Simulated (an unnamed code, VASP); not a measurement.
# Cross-check of MoS2 between VASP and the unnamed code, part 2 of 2

Aim: how closely do two programs agree when they are given the same cell, functional and k mesh? The cell is taken from a series of runs on this material, whose earlier steps may have relaxed, scaled, displaced or heated it; both programs get it as it stands.

VASP 6.6.1 and the unnamed code.

So far: Set-up; VASP: zone-centre phonons, PBEsol, pair 1.

## 3. The unnamed code: zone-centre phonons, PBEsol, pair 1

Level of this step: the unnamed code beside VASP: Kohn-Sham DFT, plane waves, PBEsol (unnamed code).

The unnamed code runs on its PAW soft_1 files.

The same cell, functional, mesh and smearing now go to the unnamed code, which takes its cutoff from its data sets.

The input, input.yaml:

```yaml
crystal:
  lattice:
    - [3.1431599889, 0.0, 0.0]
    - [-1.5715799945, 2.6951053451, 0.0]
    - [0.0, 0.0, 29.504]
  atoms:
    - { symbol: Mo, position: [0.0, 0.0, 0.3389370933] }
    - { symbol: S, position: [0.3344958044, 0.6689916087, 0.3930857961] }
    - { symbol: S, position: [0.6655041956, 0.3310083913, 0.2847883905] }
  periodic: [true, true, false]
kpoints:
  mp_grid: { grid: [15, 15, 1] }
hamiltonian:
  xc: pbesol
  pseudopotentials: { kind: paw, paw: { folder: soft_1 }, xc_functional: pbe }
scf:
  occupations: { method: methfessel_paxton, width: 0.2 }
output:
  eigenvalues: true
phonons:
  method: dfpt
```

On the command line:

```bash
dft run input.yaml --threads 4 --pin off --max-ram 16384MiB --backend cpu --events-out ev --progress --plain --runs-dir out
```

Numbers of over 12 decimals in the logs are rounded to 6 here.

Output:

```text
Warning: crystal.symmetry: narrowed to the stabiliser of the run's FFT grids — unitary ops 4 → 2. A phonons.method: dfpt run fills in the rows of the dynamical matrix that it does not solve by its symmetry operations, which is exact only for operations that map its FFT grids onto themselves: filled in by any other, the frequencies could depend on the order in which like atoms are typed, or, by more than the grids' own error, on where the crystal sits among the grids' points. Excluded: 2 operations. The run can therefore solve more perturbations, solve them on more k-points, or both, and cost more. [rest of the remark cut]
Engine: dft, aarch64-unknown-linux-gnu
Pseudopotentials: kind: paw
Pseudopotential: Mo, paw, valence charge 14, recommended cutoff 420 eV (normal), soft_1/Mo.paw
Pseudopotential: S, paw, valence charge 6, recommended cutoff 420 eV (normal), soft_1/S.paw
Functional definition: PBEsol
  exchange = pbesol_x
  correlation = pbesol_c
Crystal: 3 atoms, lattice volume = 249.933 Å³
Basis set: ecut = 420 eV, 4851 PW (Γ), exchange–correlation on 48×48×400 points (8 copies of the dense FFT grid, shifted against one another)
Bands: 17, of which v1, the nominal top of the filled ones, is band 13 counted from 1 (12 counted from 0)
Symmetry: 4 space group operations
k-points: 64 of 225 (irreducible under 2 space group operations, time reversal used)
Non-local potential: Mo, projectors of the file, l = 0: 3, l = 1: 2, l = 2: 2, l = 3: 1
Non-local potential: S, projectors of the file, l = 0: 2, l = 1: 2, l = 2: 1
PAW form: soft (Blöchl's): semilocal exchange-correlation on the pseudo side does not see the compensation charge
PAW frozen core: Mo, regenerated for the run's functional, and the local potential with it (the file was generated under x = pbe(κ = 0.804, μ = 0.219515), c = pbe(β = 0.066725))
PAW frozen core: S, regenerated for the run's functional, and the local potential with it (the file was generated under x = pbe(κ = 0.804, μ = 0.219515), c = pbe(β = 0.066725))
PAW one-centre angular grid: Mo, 590 points (default); XC on 64 Gauss nodes
PAW one-centre angular grid: S, 110 points (default); XC on 64 Gauss nodes
Initial density: superposition of atomic densities (neutral atoms: chi_scale 0, normalization atom)
Initial wavefunctions: pseudopotential atomic-orbital guess
Functional: x = pbesol(κ = 0.804, μ = 0.123457), c = pbesol(β = 0.046)
SCF iter   1: F=—  HF=-6670.825143 eV  |F-HF|=—  |Δ(HF+E_count)|=         —  Δρ=4.09e-2  dr2=6.74e0  ethr=3.10e-3  ⟨swp⟩=15.9  Hψ=11826  notcnv=0
preconditioner: auto → LDOS  [metal: Δε(μ)=0.080 eV  Ē_g=8.822 eV  σ=0.200 eV  W_gap=0.33  n_scr=16 (ndim 8)  ℏωp=10.0 eV  f_vac=0.753  D(μ)=1.39/eV (n_scr^D=8)  β→1.0]
SCF iter   2: F=—  HF=-6669.789292 eV  |F-HF|=—  |Δ(HF+E_count)|=    1.04e0  S|Δr|=    0.00e0  Δρ=2.62e-2  dr2=1.91e0  ethr=3.10e-3  ⟨swp⟩=4.5  Hψ=3892  notcnv=0
SCF iter   3: F=—  HF=-6669.340892 eV  |F-HF|=—  |Δ(HF+E_count)|=   4.48e-1  S|Δr|=    0.00e0  Δρ=5.87e-3  dr2=1.34e-1  ethr=3.10e-3  ⟨swp⟩=3.1  Hψ=3107  notcnv=0
SCF iter   4: F=—  HF=-6669.317979 eV  |F-HF|=—  |Δ(HF+E_count)|=   2.29e-2  S|Δr|=    0.00e0  Δρ=7.87e-4  dr2=1.79e-3  ethr=5.14e-4  ⟨swp⟩=3.4  Hψ=2661  notcnv=0
SCF iter   5: F=—  HF=-6669.317785 eV  |F-HF|=—  |Δ(HF+E_count)|=   1.94e-4  S|Δr|=    0.00e0  Δρ=2.12e-4  dr2=9.54e-5  ethr=6.87e-6  ⟨swp⟩=3.7  Hψ=2663  notcnv=0
SCF iter   6: F=—  HF=-6669.317837 eV  |F-HF|=—  |Δ(HF+E_count)|=   5.22e-5  S|Δr|=    0.00e0  Δρ=5.67e-5  dr2=4.90e-6  ethr=3.67e-7  ⟨swp⟩=3.8  Hψ=2631  notcnv=0
SCF iter   7: F=—  HF=-6669.317848 eV  |F-HF|=—  |Δ(HF+E_count)|=   1.07e-5  S|Δr|=    0.00e0  Δρ=9.92e-6  dr2=1.37e-7  ethr=1.88e-8  ⟨swp⟩=3.4  Hψ=2315  notcnv=0
SCF iter   8: F=—  HF=-6669.317719 eV  |F-HF|=—  |Δ(HF+E_count)|=   1.29e-4  S|Δr|=    0.00e0  Δρ=1.52e-6  dr2=6.48e-9  ethr=5.26e-10  ⟨swp⟩=3.7  Hψ=2631  notcnv=0
SCF iter   9: F=—  HF=-6669.317719 eV  |F-HF|=—  |Δ(HF+E_count)|=   1.57e-8  S|Δr|=    0.00e0  Δρ=2.68e-7  dr2=1.93e-10  ethr=2.49e-11  ⟨swp⟩=3.8  Hψ=2687  notcnv=0
SCF iter  10: F=—  HF=-6669.317719 eV  |F-HF|=—  |Δ(HF+E_count)|=   3.51e-9  S|Δr|=    0.00e0  Δρ=6.82e-8  dr2=1.09e-11  ethr=1.00e-12  ⟨swp⟩=17.0  Hψ=10887  notcnv=0
SCF iter  11: F=-6669.317719 eV  HF=-6669.317719 eV  |F-HF|=6.91e-11  |Δ(HF+E_count)|=  5.34e-10  S|Δr|=    0.00e0  Δρ=1.27e-8  dr2=3.03e-13  ethr=1.00e-12  ⟨swp⟩=9.7  Hψ=6933  notcnv=0
SCF 1 converged in 11 iterations: F = -6669.317719 eV  dr2 = 3.03e-13
  greatest PAW one-centre occupation: 0.999 electrons in one spin orbital (limit 2), on the Mo atom at site 0 (counted from 0), in its partial waves of l = 0
DFPT response loops at Γ: preconditioner auto → none (partly filled bands, converged f_vac=0.760); β = 0.50; Broyden in place of MSR1
SCF converged after 11 iterations
Stability not checked: this state was not tested for a lower state beside it, because cold or Methfessel-Paxton smearing, or corrected tetrahedra, fill the levels in a way that the test cannot read (fill_not_monotonic; see scf.lower_state_search)
Free energy (F): -6669.317719 eV
Harris-Foulkes:  -6669.317719 eV  (|F-HF|=6.91e-11)
Internal energy: -6669.315277 eV  (E = F + TS)
E sigma→0 (E₀):  -6669.317108 eV
Entropy (-TS):   -0.002442 eV (-0.814 meV/atom)
Fermi energy:    -5.077358 eV
Step filling:    the computed levels leave a gap of 0.0553 eV = 0.3 smearing widths at the electron count; against every level under it full and every level over it empty, smearing changes F+E_penalty+E_count by -0.842 meV and its σ→0 estimate by -0.232 meV
--- Per-component energies (eV) ---
  E_band       = -577.271873
  E_kinetic    = 633.890560
  E_local      = -44557.622932  (includes V_loc(G=0)·N_el)
  E_nonlocal   = 219.367799
  E_hartree    = 21845.684066
  E_xc         = -351.254805
  E_vxc        = -384.399225  (∫ρ·V_xc dr)
  E_paw        = -4338.655771  (= ΣΔE_a)
  E_vpaw       = -179.876264  (= ΣTr[D̂ρ^β])
  E_aug_tail   = 0.000042  (compensation charges beyond the density's cutoff)
  E_ewald      = 19878.942566
  E_core_change = 0.333199  (= ΣΔE_core)
  E_smearing   = -0.002442  (= −TS)
  E_closure    = 0.000000  (closes the sum)
  Σ components = -6669.317719   (vs F -6669.317719, Δ=0.00e0)
--- Band table (eV; the first three rows and the last of 64) ---
  k-point 0: bands = [... 9 lower, -8.2474, -6.2634, -6.0590, -5.9551, -5.1775, -5.1000, -1.8193, -1.7878]
  k-point 1: bands = [... 9 lower, -7.9289, -6.4668, -6.3274, -6.1603, -5.0142, -4.9285, -2.0513, -1.8625]
  k-point 2: bands = [... 9 lower, -7.7311, -7.2207, -6.7394, -6.2268, -4.8888, -4.5706, -2.5285, -1.9343]
  k-point 63: bands = [... 9 lower, -9.3248, -9.0592, -8.0247, -5.4506, -4.9082, -3.3151, -2.9301, -1.0161]
--- Phonons (Γ-DFPT): 9 representative perturbations + reference, on 64 of 225 k-points (Σ response iterations 42) ---
  ASR residual: 2.853e-5 → 0.000e0 eV/Å²; symmetrization residual: 1.406e-5 eV/Å²
  The last average, over the group as it would stand without the narrowing to the FFT grids, took up to 2.986e-6 eV/Å² of the zone centre's force constants
  ASR residual per site (eV/Å²): 2.85e-5 8.84e-6 7.97e-6
  Γ frequencies (cm⁻¹): 0.00 0.00 0.00 229.16 238.39 261.64 262.52 360.37 402.09
  non-analytic LO–TO correction: not included (Born effective charges unavailable; polar crystals: no LO–TO splitting at Γ)
```

Wall time 66 s (4 threads of Arm Neoverse V2, shared host); peak memory 1.2 GiB.

## 4. Differences

Known differences besides the potentials themselves: the unnamed code cuts the interaction across the vacuum, VASP repeats the sheet with a dipole correction (LDIPOL); the cutoff is 420 eV in the unnamed code and 500 eV in VASP; the unnamed code makes its cores anew for this functional, VASP keeps those of its PBE data sets. Total energies have different zeros and are not compared.

Compared:

```csv
quantity,unnamed code,VASP,difference
frequency 1 of the sorted lists (cm⁻¹),0.0,-247.6,+247.6
```

That frequency is where the two lists differ most. Here are all the zone-centre modes by rising frequency (cm⁻¹; imaginary ones negative). Three are rigid translations and should lie at zero:

```
program                                                         modes
 unnamed      0.0, 0.0, 0.0, 229.2, 238.4, 261.6, 262.5, 360.4, 402.1
   VASP  -247.6, -0.4, -0.3, 229.7, 238.5, 261.5, 262.3, 360.3, 442.8
```

Not compared: the zone-centre modes one by one (VASP has an acoustic mode far from zero). Where the cell holds vacuum, a pressure given here is an average over it and none of the material.

## 5. VASP: zone-centre phonons, PBEsol, pair 2

Second derivatives magnify differences that forces hide, and they need a tight electronic threshold.

The input, INCAR:

```
SYSTEM = MoS2
PREC = Accurate
ENCUT = 500
EDIFF = 1E-08
NELM = 120
ISMEAR = 1
SIGMA = 0.2
LREAL = .FALSE.
ALGO = Normal
GGA = PS
NBANDS = 19
LASPH = .TRUE.
LORBIT = 11
LWAVE = .FALSE.
LCHARG = .FALSE.
ISIF = 2
LDIPOL = .TRUE.
IDIPOL = 3
DIPOL = 0.5 0.5 0.339
LVHAR = .TRUE.
IBRION = 8
GGA_COMPAT = .FALSE.
NELMDL = -8
KPAR = 2
```

The input, POSCAR:

```
MoS2
1.0
    3.1120395930      0.0000000000      0.0000000000
   -1.5560197965      2.7220563986      0.0000000000
    0.0000000000      0.0000000000     29.5040000000
Mo S
1 2
Direct
    0.0000000000      0.0000000000      0.3389370933
    0.3321681100      0.6643362200      0.3930861495
    0.6678318900      0.3356637800      0.2847880371
```

The input, KPOINTS:

```
Automatic mesh
0
Gamma
15 15 1
0 0 0
```

The projector-augmented-wave data sets are Mo_sv and S (PBE family, release 64).

On the command line:

```bash
mpirun -np 2 vasp_std
```

Output:

```text
[banner, memory and clock lines left out]
running    2 mpi-ranks, on    1 nodes
[...]
[... a notice as in an earlier step ...]

 LDA part: xc-table for (Slater+PW92), standard interpolation
 POSCAR, INCAR and KPOINTS ok, starting setup
[...]
entering main loop
       N       E                     dE             d eps       ncg     rms          rms(c)
DAV:   1     0.147597947615E+03    0.14760E+03   -0.12743E+04  3448   0.999E+02
DAV:   2    -0.112413064766E+02   -0.15884E+03   -0.15574E+03  3429   0.216E+02
DAV:   3    -0.239312520215E+02   -0.12690E+02   -0.12563E+02  3302   0.560E+01
DAV:   4    -0.241027954296E+02   -0.17154E+00   -0.17073E+00  3347   0.721E+00
[...]
DAV:  28    -0.225665367938E+02   -0.65109E-07    0.38710E-10  2041   0.714E-05    0.818E-05
DAV:  29    -0.225665368138E+02   -0.20024E-07    0.54985E-10  1673   0.400E-05    0.187E-05
DAV:  30    -0.225665368188E+02   -0.50272E-08    0.62066E-10  1663   0.292E-05
   1 F= -.22566537E+02 E0= -.22565741E+02  d E =-.238864E-02
[...]
RMM:  12    -0.912765575990E-01   -0.69446E-07   -0.11010E-08  4693   0.268E-05    0.571E-06
RMM:  13    -0.912765741542E-01   -0.16555E-07    0.65287E-09  4473   0.128E-05    0.135E-06
RMM:  14    -0.912765717418E-01    0.24124E-08    0.13648E-08  3866   0.871E-06    0.764E-07
 first order change of Fermi-energy   0.15899E-01
 force on displaced ion       2 direction 2 :   0.000  -5.893   0.073
 Linear response progress:
  Degree of freedom:   6/  6
       N       E                     dE             d eps       ncg     rms          rms(c)
RMM:   1    -0.219632629160E+00   -0.21963E+00   -0.31810E-01  6318   0.238E+00
RMM:   2    -0.155725182040E+00    0.63907E-01   -0.26032E-02  4137   0.849E-01    0.438E-01
RMM:   3    -0.151915082573E+00    0.38101E-02   -0.25121E-02  4314   0.527E-01    0.339E-01
RMM:   4    -0.148885709160E+00    0.30294E-02   -0.27729E-03  3722   0.222E-01    0.161E-01
[...]
RMM:  25    -0.149608759795E+00   -0.28025E-07    0.10712E-07  3851   0.773E-06    0.273E-07
RMM:  26    -0.149608765938E+00   -0.61434E-08    0.11453E-07  3204   0.681E-06    0.132E-07
RMM:  27    -0.149608767319E+00   -0.13809E-08    0.10549E-07  3215   0.677E-06    0.535E-08
 first order change of Fermi-energy  -0.40670E+00
 force on displaced ion       2 direction 3 :  -0.000   0.090  -6.083
 Linear response finished
```

Hardware: 2 MPI ranks of Intel Xeon Platinum 8375C at 2.90GHz (Ice Lake), shared host.

Parts of OUTCAR (step 5):

```text
  Total        0.0770105     -0.5057435     -0.0130613      0.0000000      0.0017834      0.0000000
  in kB        0.4936706     -3.2420355     -0.0837289      0.0000000      0.0114327      0.0000000
  external PRESSURE =      -0.9440312 kB  Pullay stress =       0.0000000 kB

 POSITION                                       TOTAL-FORCE (eV/Angst)
 -----------------------------------------------------------------------------------
      0.00000      0.00000     10.00000         0.000000      0.000000      0.000000
     -0.00000      1.80836     11.59761         0.000000      0.000457      0.002868
      1.55602      0.91370      8.40239        -0.000000     -0.000457     -0.002868
 -----------------------------------------------------------------------------------
    total drift:                                0.000000     -0.000000      0.000047

[... 1 part as in an earlier step ...]

[... 1 further part left out ...]
```

## 6. The unnamed code: zone-centre phonons, PBEsol, pair 2

The same cell, functional, mesh and smearing now go to the unnamed code, which takes its cutoff from its data sets.

The cell is taken from a series of runs on this material, whose earlier steps may have relaxed, scaled, displaced or heated it; both programs get it as it stands.

input.yaml, the sections that differ from step 3:

```yaml
crystal:
  lattice:
    - [3.112039593, 0.0, 0.0]
    - [-1.5560197965, 2.7220563986, 0.0]
    - [0.0, 0.0, 29.504]
  atoms:
    - { symbol: Mo, position: [0.0, 0.0, 0.3389370933] }
    - { symbol: S, position: [0.33216811, 0.66433622, 0.3930861495] }
    - { symbol: S, position: [0.66783189, 0.33566378, 0.2847880371] }
  periodic: [true, true, false]
# kpoints, hamiltonian, scf, output, phonons: as in step 3
```

On the command line:

```bash
dft run input.yaml --threads 4 --pin off --max-ram 16384MiB --backend cpu --events-out ev --progress --plain --runs-dir out
```

Output:

```text
[...]
Crystal: 3 atoms, lattice volume = 249.933 Å³
Basis set: ecut = 420 eV, 4851 PW (Γ), exchange–correlation on 48×48×400 points (8 copies of the dense FFT grid, shifted against one another)
Bands: 17, of which v1, the nominal top of the filled ones, is band 13 counted from 1 (12 counted from 0)
Symmetry: 4 space group operations
[...]
k-point 2: bands = [... 9 lower, -7.7929, -7.2759, -6.6197, -6.2940, -4.8918, -4.4912, -2.5576, -1.9003]
  k-point 63: bands = [... 9 lower, -9.2901, -9.0375, -8.0407, -5.4712, -4.9353, -3.2153, -2.9402, -0.9845]
[...]
ASR residual: 4.854e-5 → 0.000e0 eV/Å²; symmetrization residual: 1.631e-5 eV/Å²
[...]
ASR residual per site (eV/Å²): 4.85e-5 1.25e-5 1.19e-5
  Γ frequencies (cm⁻¹): 0.00 0.00 0.00 229.25 238.30 261.68 262.48 360.38 402.08
[...]
[key lines of the parts left out:]
SCF converged after 11 iterations
Free energy (F): -6669.317729 eV
Fermi energy:    -5.077370 eV
```

It took 68 s on 4 threads of Arm Neoverse V2, shared host; peak memory 1.2 GiB.

## 7. Comparison

The two programs side by side:

```csv
quantity,unnamed code,VASP,difference
frequency 1 of the sorted lists (cm⁻¹),0.0,-247.6,+247.6
```

That frequency is where the two lists differ most. Here are all the zone-centre modes by rising frequency (cm⁻¹; imaginary ones negative). Three are rigid translations and should lie at zero:

```csv
program,modes
unnamed code,"0.0, 0.0, 0.0, 229.2, 238.3, 261.7, 262.5, 360.4, 402.1"
VASP,"-247.6, -0.4, -0.3, 229.7, 238.4, 261.5, 262.3, 360.4, 442.8"
```

Not compared: the zone-centre modes one by one (VASP has an acoustic mode far from zero). Where the cell holds vacuum, a pressure given here is an average over it and none of the material.

## 8. Summary of results

```
difference in frequency 1 of the sorted lists (zone-centre phonons, PBEsol, pair 1) : 248 cm⁻¹
difference in frequency 1 of the sorted lists (zone-centre phonons, PBEsol, pair 2) : 248 cm⁻¹
```

The difference in frequency 1 of the sorted lists is 248 cm⁻¹ (zone-centre phonons, PBEsol, pair 1). What causes the difference of the zone-centre phonons, PBEsol, pair 1 pair stays open here. What causes the difference of the zone-centre phonons, PBEsol, pair 2 pair stays open here. Such differences can come from data sets, numerical settings and the points named under the comparisons, not from the functional's error against experiment.

## Going back: the dipole correction in a response run

The input of VASP's phonon run in step 5 combines linear response (IBRION = 8) with the dipole correction (LDIPOL). VASP doesn't warn of that, but in this version the combination can spoil the modes that move atoms along the normal. The modes show it: a free slab can be moved in any direction at no cost, so three of them must be zero, yet only two lie within 10 cm⁻¹ of zero.

The rerun leaves the dipole correction out. Changes to INCAR:

```diff
-LDIPOL = .TRUE.
-IDIPOL = 3
-DIPOL = 0.5 0.5 0.339
-LVHAR = .TRUE.
-KPAR = 2
+KPAR = 16
```

KPAR shares the k points among the ranks. The runs of the test:

| run | LDIPOL |
| --- | --- |
| first run | on |
| rerun | off |
| finite displacements | on |

The modes in cm⁻¹, with imaginary ones negative and each column sorted, so that a row need not be the same vibration throughout:

| no. | first run | rerun | finite displacements | unnamed code, unchanged |
| --- | --- | --- | --- | --- |
| 1 | -247.6 | -0.4 | -0.4 | 0.0 |
| 2 | -0.4 | -0.3 | -0.3 | 0.0 |
| 3 | -0.3 | -0.1 | -0.1 | 0.0 |
| 4 | 229.7 | 229.6 | 229.3 | 229.2 |
| 5 | 238.4 | 238.4 | 238.3 | 238.3 |
| 6 | 261.5 | 261.5 | 261.3 | 261.7 |
| 7 | 262.3 | 262.3 | 262.1 | 262.5 |
| 8 | 360.4 | 360.0 | 360.1 | 360.4 |
| 9 | 442.8 | 402.5 | 402.2 | 402.1 |

Finite displacements (IBRION = 6) are an independent check, and do work with the dipole correction. Row by row, the rerun and that check differ by at most 0.4 cm⁻¹. The first run was on 2 MPI ranks of Intel Xeon Platinum 8375C at 2.90GHz (Ice Lake), shared host. The new runs used another build of VASP 6.6.1, on 16 MPI ranks of AMD EPYC (Zen 3) in a virtual machine, shared host.

Other runs of this study shared this setting, and were rerun too (modes are numbered from the lowest):

| run | quantity | first | rerun |
| --- | --- | --- | --- |
| PBEsol phonon run, first cell vector 3.143 Å | mode 1 (cm⁻¹) | -247.6 | -0.4 |
|  | mode 9 (cm⁻¹) | 442.8 | 402.6 |

Row by row, the first run and the rerun differ most at no. 1 (-247.6 against -0.4 cm⁻¹) and no. 9 (442.8 against 402.5 cm⁻¹). Row by row, the rerun and the unnamed code differ by at most 0.5 cm⁻¹. These values supersede the first ones. Other numbers and conclusions above still rest on the first settings, and may be off too.

[Lines on the potential files, build, host, timing and source positions are cut from VASP's logs without a mark.]

[Logs are printed without paths, hosts, clocks, repeated set-up lines and the standing remarks that a program may print on its own settings, such as how far it seeks lower states.]

[Hosts, paths, dates, database ids (printed as entryN), source tags and the programs' standing remarks are cut or masked in the printed files.]

[VASP runs that did not converge can be left out without a line of their own.]
